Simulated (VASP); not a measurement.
# ScAl4N (F-43m) in VASP: a series of runs, part 2 of 2

VASP 6.6.1. Earlier steps stand in the parts before.

### Step 3. Single point, PBE

This run uses another cell than the first one, of 16.94 Å³/atom.

Contents of INCAR:

```
PREC = Accurate ; ENCUT = 520
EDIFF = 1E-7 ; ISMEAR = 0
SIGMA = 0.1 ; LREAL = F
LASPH = T ; NELM = 60
ALGO = Normal ; ISIF = 2
LWAVE = F ; LCHARG = F
GGA = PE ; NBANDS = 23
```

Contents of KPOINTS:

```
regular mesh
0
Gamma
  4 4 4
```

Contents of POSCAR:

```
ScAl4N
1.0
    0.0000000000      3.7041036994      3.7041036994
    3.7041036994      0.0000000000      3.7041036994
    3.7041036994      3.7041036994      0.0000000000
Sc Al N
1 4 1
Direct
    0.2500000000      0.2500000000      0.2500000000
    0.3711450140      0.8762849953      0.8762849953
    0.8762849953      0.8762849953      0.3711450140
    0.8762849953      0.3711450140      0.8762849953
    0.8762849953      0.8762849953      0.8762849953
    0.5000000000      0.5000000000      0.5000000000
```

Potentials or basis: VASP PAW PBE potentials, release 64 (Sc_sv, Al, N).

Run with:

```console
> cat potpaw_PBE.64/Sc_sv/POTCAR potpaw_PBE.64/Al/POTCAR potpaw_PBE.64/N/POTCAR > POTCAR
> mpirun -np 1 vasp_std > vasp.out
```

Run time: 56 s. Hardware: 1 thread of Intel Xeon 8259CL, shared host; peak memory 0.24 GiB.

It converged, with:

| Quantity | Value |
| --- | --- |
| Free energy | -26.0465 eV |
| Pressure | 0.0 GPa |
| Largest force | 0.004 eV/Å |
| Band gap on the k mesh | zero (bands 14 and 15 overlap by 0.76 eV) |

Forces in eV/Å, atoms in the order of the input:
```
Sc   0.000  0.000  0.000
Al  -0.003  0.003  0.003
Al   0.003  0.003 -0.003
Al   0.003 -0.003  0.003
Al  -0.003 -0.003 -0.003
N    0.000  0.000  0.000
```

Levels at points of the mesh, in eV from the Fermi level:
```
           k point  band 12  band 13  band 14  band 15  band 16  band 17  band 18  band 19
(0.00, 0.00, 0.00)    -1.42    -1.42    -0.63    -0.63    -0.23    -0.23    -0.23     2.28
(0.50, 0.00, 0.00)    -2.26    -0.51    -0.05    -0.05     1.72     2.27     2.27     3.21
(0.50, 0.50, 0.00)    -0.33    -0.33     0.11     0.44     1.27     1.85     1.85     2.12
```

Caveat: the k points lie up to 0.37 Å⁻¹ apart, too coarse for converged energies and pressures of a metal.

### Step 4. Relaxation of cell and atoms, PBE

Contents of INCAR:

```
PREC = Accurate
ENCUT = 600
EDIFF = 1E-7
ISMEAR = 0
SIGMA = 0.1
LREAL = F
LASPH = T
NELM = 80
ALGO = Normal
ISIF = 3
LWAVE = F
LCHARG = F
GGA = PE
IBRION = 2
NSW = 90
EDIFFG = -0.04
```

KPOINTS is that of step 3.

Contents of POSCAR:

```
ScAl4N
1.0
    0.0000000000      3.5087745500      3.5087745500
    3.5087745500      0.0000000000      3.5087745500
    3.5087745500      3.5087745500      0.0000000000
Sc Al N
1 4 1
Direct
    0.2500000000      0.2500000000      0.2500000000
    0.3753849900      0.8748716700      0.8748716700
    0.8748716700      0.8748716700      0.3753849900
    0.8748716700      0.3753849900      0.8748716700
    0.8748716700      0.8748716700      0.8748716700
    0.5000000000      0.5000000000      0.5000000000
```

Run with:

```console
> cat potpaw_PBE.64/Sc_sv/POTCAR potpaw_PBE.64/Al/POTCAR potpaw_PBE.64/N/POTCAR > POTCAR
> mpirun -np 1 vasp_std > vasp.out
```

It took 3.2 min on 1 thread of Intel Xeon 8259CL, shared host; peak memory 0.25 GiB.

Results (log left out):

```
Free energy                           : -26.0437 eV
Relaxed volume                        : 16.99 Å³/atom
Relaxed cell                          : a = 5.244 Å, b = 5.244 Å, c = 5.244 Å, α = 60.00°, β = 60.00°, γ = 60.00°
Space group after relaxing (to 0.1 Å) : F-43m (No. 216)
Energy gained by relaxing             : 130.6 meV/atom
Ionic steps                           : 5
Pressure after relaxing               : -0.2 GPa
Largest force after relaxing          : 0.016 eV/Å
```

Forces in eV/Å, atoms in the order of the input:
```
Sc   0.000  0.000  0.000
Al   0.009 -0.009 -0.009
Al  -0.009 -0.009  0.009
Al  -0.009  0.009 -0.009
Al   0.009  0.009  0.009
N    0.000  0.000  0.000
```

The path:
```csv
step,energy change (eV),largest force (eV/Å),pressure (GPa),volume (Å³)
1,0.0000,0.6185,18.46,86.40
2,-0.6621,0.2768,-4.77,108.85
3,-0.7829,0.1181,0.17,101.46
4,-0.7828,0.1268,-0.08,101.78
5,-0.7838,0.0159,-0.23,101.95
```

Final structure:
```yaml
crystal:
  lattice:
    - [0.00000, 3.70780, 3.70780]
    - [3.70780, 0.00000, 3.70780]
    - [3.70780, 3.70780, 0.00000]
  atoms:
    - { symbol: Sc, position: [0.25000, 0.25000, 0.25000] }
    - { symbol: Al, position: [0.37132, 0.87623, 0.87623] }
    - { symbol: Al, position: [0.87623, 0.87623, 0.37132] }
    - { symbol: Al, position: [0.87623, 0.37132, 0.87623] }
    - { symbol: Al, position: [0.87623, 0.87623, 0.87623] }
    - { symbol: N, position: [0.50000, 0.50000, 0.50000] }
```

Levels at points of the mesh, in eV from the Fermi level:
```tsv
k point	band 13	band 14	band 15	band 16	band 17	band 18
(0.00, 0.00, 0.00)	-1.42	-0.63	-0.63	-0.23	-0.23	-0.23
(0.50, 0.00, 0.00)	-0.51	-0.05	-0.05	1.72	2.26	2.26
(0.50, 0.50, 0.00)	-0.33	0.11	0.44	1.26	1.85	1.85
```

Caveat: the k points lie up to 0.37 Å⁻¹ apart in the final cell; the volume moved by over 15 % at a fixed basis, so the end points are rough; the highest band isn't always empty, so the run may have too few bands.

### Step 5. Single point, PBE

This run uses another cell than the first one, of 16.98 Å³/atom.

Contents of INCAR:

```
  PREC = Accurate
  ENCUT = 520
  EDIFF = 1E-7
  ISMEAR = 0
  SIGMA = 0.1
  LREAL = F
  LASPH = T
  NELM = 100
  ALGO = Normal
  ISIF = 2
  LWAVE = F
  LCHARG = F
  GGA = PE
  NBANDS = 23
```

Contents of KPOINTS:

```
Automatic mesh
0
Gamma
  10 10 10
```

Contents of POSCAR:

```
ScAl4N
1.0
    0.0000000000      3.7071487799      3.7071487799
    3.7071487799      0.0000000000      3.7071487799
    3.7071487799      3.7071487799      0.0000000000
Sc Al N
1 4 1
Direct
    0.7500000000      0.7500000000      0.7500000000
    0.1240475879      0.1240475879      0.6278572363
    0.1240475879      0.1240475879      0.1240475879
    0.6278572363      0.1240475879      0.1240475879
    0.1240475879      0.6278572363      0.1240475879
    0.5000000000      0.5000000000      0.5000000000
```

Run with:

```console
> cat potpaw_PBE.64/Sc_sv/POTCAR potpaw_PBE.64/Al/POTCAR potpaw_PBE.64/N/POTCAR > POTCAR
> mpirun -np 1 vasp_std > vasp.out
```

Wall time 4.6 min (1 thread of Intel Xeon 8259CL, shared host); peak memory 0.31 GiB.

It converged, with:

```
Free energy            : -26.0297 eV
Pressure               : 0.0 GPa
Largest force          : 0.014 eV/Å
Band gap on the k mesh : zero (bands 14 and 15 overlap by 0.90 eV)
```

Forces on the atoms (eV/Å):
```
Sc   0.000  0.000  0.000
Al  -0.008 -0.008  0.008
Al   0.008  0.008  0.008
Al   0.008 -0.008 -0.008
Al  -0.008  0.008 -0.008
N    0.000  0.000  0.000
```

Levels at points of the mesh, in eV from the Fermi level:
| k point | band 11 | band 12 | band 13 | band 14 | band 15 | band 16 | band 17 | band 18 |
| --- | --- | --- | --- | --- | --- | --- | --- | --- |
| (0.00, 0.00, 0.00) | -1.39 | -1.39 | -1.39 | -0.60 | -0.60 | -0.20 | -0.20 | -0.20 |
| (0.50, 0.00, 0.00) | -2.23 | -2.23 | -0.48 | -0.02 | -0.02 | 1.74 | 2.29 | 2.29 |
| (0.50, 0.50, 0.00) | -1.10 | -0.29 | -0.29 | 0.15 | 0.46 | 1.29 | 1.88 | 1.88 |

### Step 6. Relaxation of cell and atoms, PBE

This run uses another cell than the first one, of 16.94 Å³/atom.

Contents of INCAR:

```
SYSTEM = ScAl4N
  PREC = Accurate
  ENCUT = 600
  EDIFF = 1E-6
  ISMEAR = 0
  SIGMA = 0.1
  LREAL = .False.
  LASPH = .True.
  NELM = 60
  ALGO = Normal
  ISIF = 3
  LWAVE = .False.
  LCHARG = .False.
  GGA = PE
  IBRION = 2
  NSW = 100
  EDIFFG = -0.01
```

Contents of KPOINTS:

```
Automatic mesh
0
Gamma
  10 10 10
  0 0 0
```

Contents of POSCAR:

```
ScAl4N
1.0
    0.0000000000      3.7041036994      3.7041036994
    3.7041036994      0.0000000000      3.7041036994
    3.7041036994      3.7041036994      0.0000000000
Sc Al N
1 4 1
Direct
    0.7500000000      0.7500000000      0.7500000000
    0.1237150047      0.1237150047      0.6288549860
    0.1237150047      0.1237150047      0.1237150047
    0.6288549860      0.1237150047      0.1237150047
    0.1237150047      0.6288549860      0.1237150047
    0.5000000000      0.5000000000      0.5000000000
```

Potentials or basis: VASP PAW PBE potentials, release 64 (Sc_sv, Al, N).

Run with:

```console
> cat potpaw_PBE.64/Sc_sv/POTCAR potpaw_PBE.64/Al/POTCAR potpaw_PBE.64/N/POTCAR > POTCAR
> mpirun -np 1 vasp_std > vasp.out
```

Run time: 6.5 min. Hardware: 1 thread of Intel Xeon 8259CL, shared host; peak memory 0.35 GiB.

Results (log left out):

| Property | Result |
| --- | --- |
| Free energy | -26.0314 eV |
| Relaxed volume | 16.99 Å³/atom |
| Relaxed cell | a = 5.243 Å, b = 5.243 Å, c = 5.243 Å, α = 60.00°, β = 60.00°, γ = 60.00° |
| Space group after relaxing (to 0.1 Å) | F-43m (No. 216) |
| Energy gained by relaxing | 0.2 meV/atom |
| Ionic steps | 3 |
| Pressure after relaxing | 0.0 GPa |

Step by step:
| step | energy change (eV) | largest force (eV/Å) | pressure (GPa) | volume (Å³) |
| --- | --- | --- | --- | --- |
| 1 | 0.0000 | 0.1253 | 0.22 | 101.64 |
| 2 | -0.0013 | 0.0318 | -0.06 | 101.98 |
| 3 | -0.0014 | 0.0007 | -0.01 | 101.91 |

Final structure:
```
CELL_PARAMETERS angstrom
0.00000 3.70737 3.70737
3.70737 0.00000 3.70737
3.70737 3.70737 0.00000
ATOMIC_POSITIONS crystal
Sc 0.75000 0.75000 0.75000
Al 0.12409 0.12409 0.62774
Al 0.12409 0.12409 0.12409
Al 0.62774 0.12409 0.12409
Al 0.12409 0.62774 0.12409
N 0.50000 0.50000 0.50000
```

Levels at points of the mesh, in eV from the Fermi level:
```csv
k point,band 12,band 13,band 14,band 15,band 16,band 17
"(0.00, 0.00, 0.00)",-1.39,-1.39,-0.60,-0.60,-0.20,-0.20
"(0.50, 0.00, 0.00)",-2.22,-0.48,-0.02,-0.02,1.74,2.29
"(0.50, 0.50, 0.00)",-0.29,-0.29,0.15,0.46,1.28,1.88
```

Caveat: the highest band isn't always empty, so the run may have too few bands.

### Step 7. Summary

```csv
task,cell,k mesh,cutoff (eV),gap on the mesh (eV),pressure (GPa),relaxed volume (Å³/atom),largest force (eV/Å)
single point,"a = 4.962 Å, angles 60.0°, 6 atoms, atomic positions A",4 × 4 × 4,520,none,18.5,-,0.62
single point,"a = 5.238 Å, angles 60.0°, 6 atoms, atomic positions B",4 × 4 × 4,520,none,0.0,-,-
relaxation of cell and atoms,"relaxed from a = 4.962 Å, angles 60.0°, 6 atoms, atomic positions A",4 × 4 × 4,600,-,-0.2,16.99,0.02
single point,"a = 5.243 Å, angles 60.0°, 6 atoms, atomic positions B",10 × 10 × 10,520,none,0.0,-,0.01
relaxation of cell and atoms,"relaxed from a = 5.238 Å, angles 60.0°, 6 atoms, atomic positions B",10 × 10 × 10,600,-,0.0,16.99,-
```

Alike in all rows: level PBE; potentials or basis VASP PAW PBE potentials, release 64 (Sc_sv, Al, N); no spin polarisation; smearing gaussian 0.1 eV.

Caveats: some runs use coarse meshes; the highest band isn't always empty, so the run may have too few bands (at least some runs); the volume moved by over 15 % at a fixed basis, so the end points are rough (at least some runs).

Absolute energies hang on the potentials; compare differences alone.

Follow-up:

The output of one of the VASP runs behind these results (ScAl4N, PBE, 4×4×4 mesh) holds a warning:

```
Your highest band is occupied at some k-points! Unless you are
performing a calculation for an insulator or semiconductor, without
unoccupied bands, you have included TOO FEW BANDS!! Please increase
the parameter NBANDS in file INCAR to ensure that the highest band
is unoccupied at all k-points. It is always recommended to include
a few unoccupied bands to accelerate the convergence of
molecular-dynamics runs (even for insulators or semiconductors),
since the presence of unoccupied bands improves wavefunction
prediction and helps to suppress 'band-crossings'.
```

With 18 bands the highest one wasn't always empty. A run without an empty band can't tell whether further states should be occupied, and if they should, its results are off.

So the calculation was run again with this line in the INCAR, and nothing else changed:

```
NBANDS = 26
```

The warning no longer appears.

|  | first run | second run |
| --- | --- | --- |
| energy per atom, σ → 0 (eV) | -4.3391 | -4.3391 |
| relaxed volume per atom (Å³) | 16.99 | 16.99 |
| relaxed length of the first cell vector (Å) | 5.244 | 5.244 |

Here the values hardly move, which could only be known by checking.

Both runs used VASP 6.6.1, the later one in a build with local bug fixes. The second took 93 s on one core of an Intel Xeon 6975P-C, on a shared host.
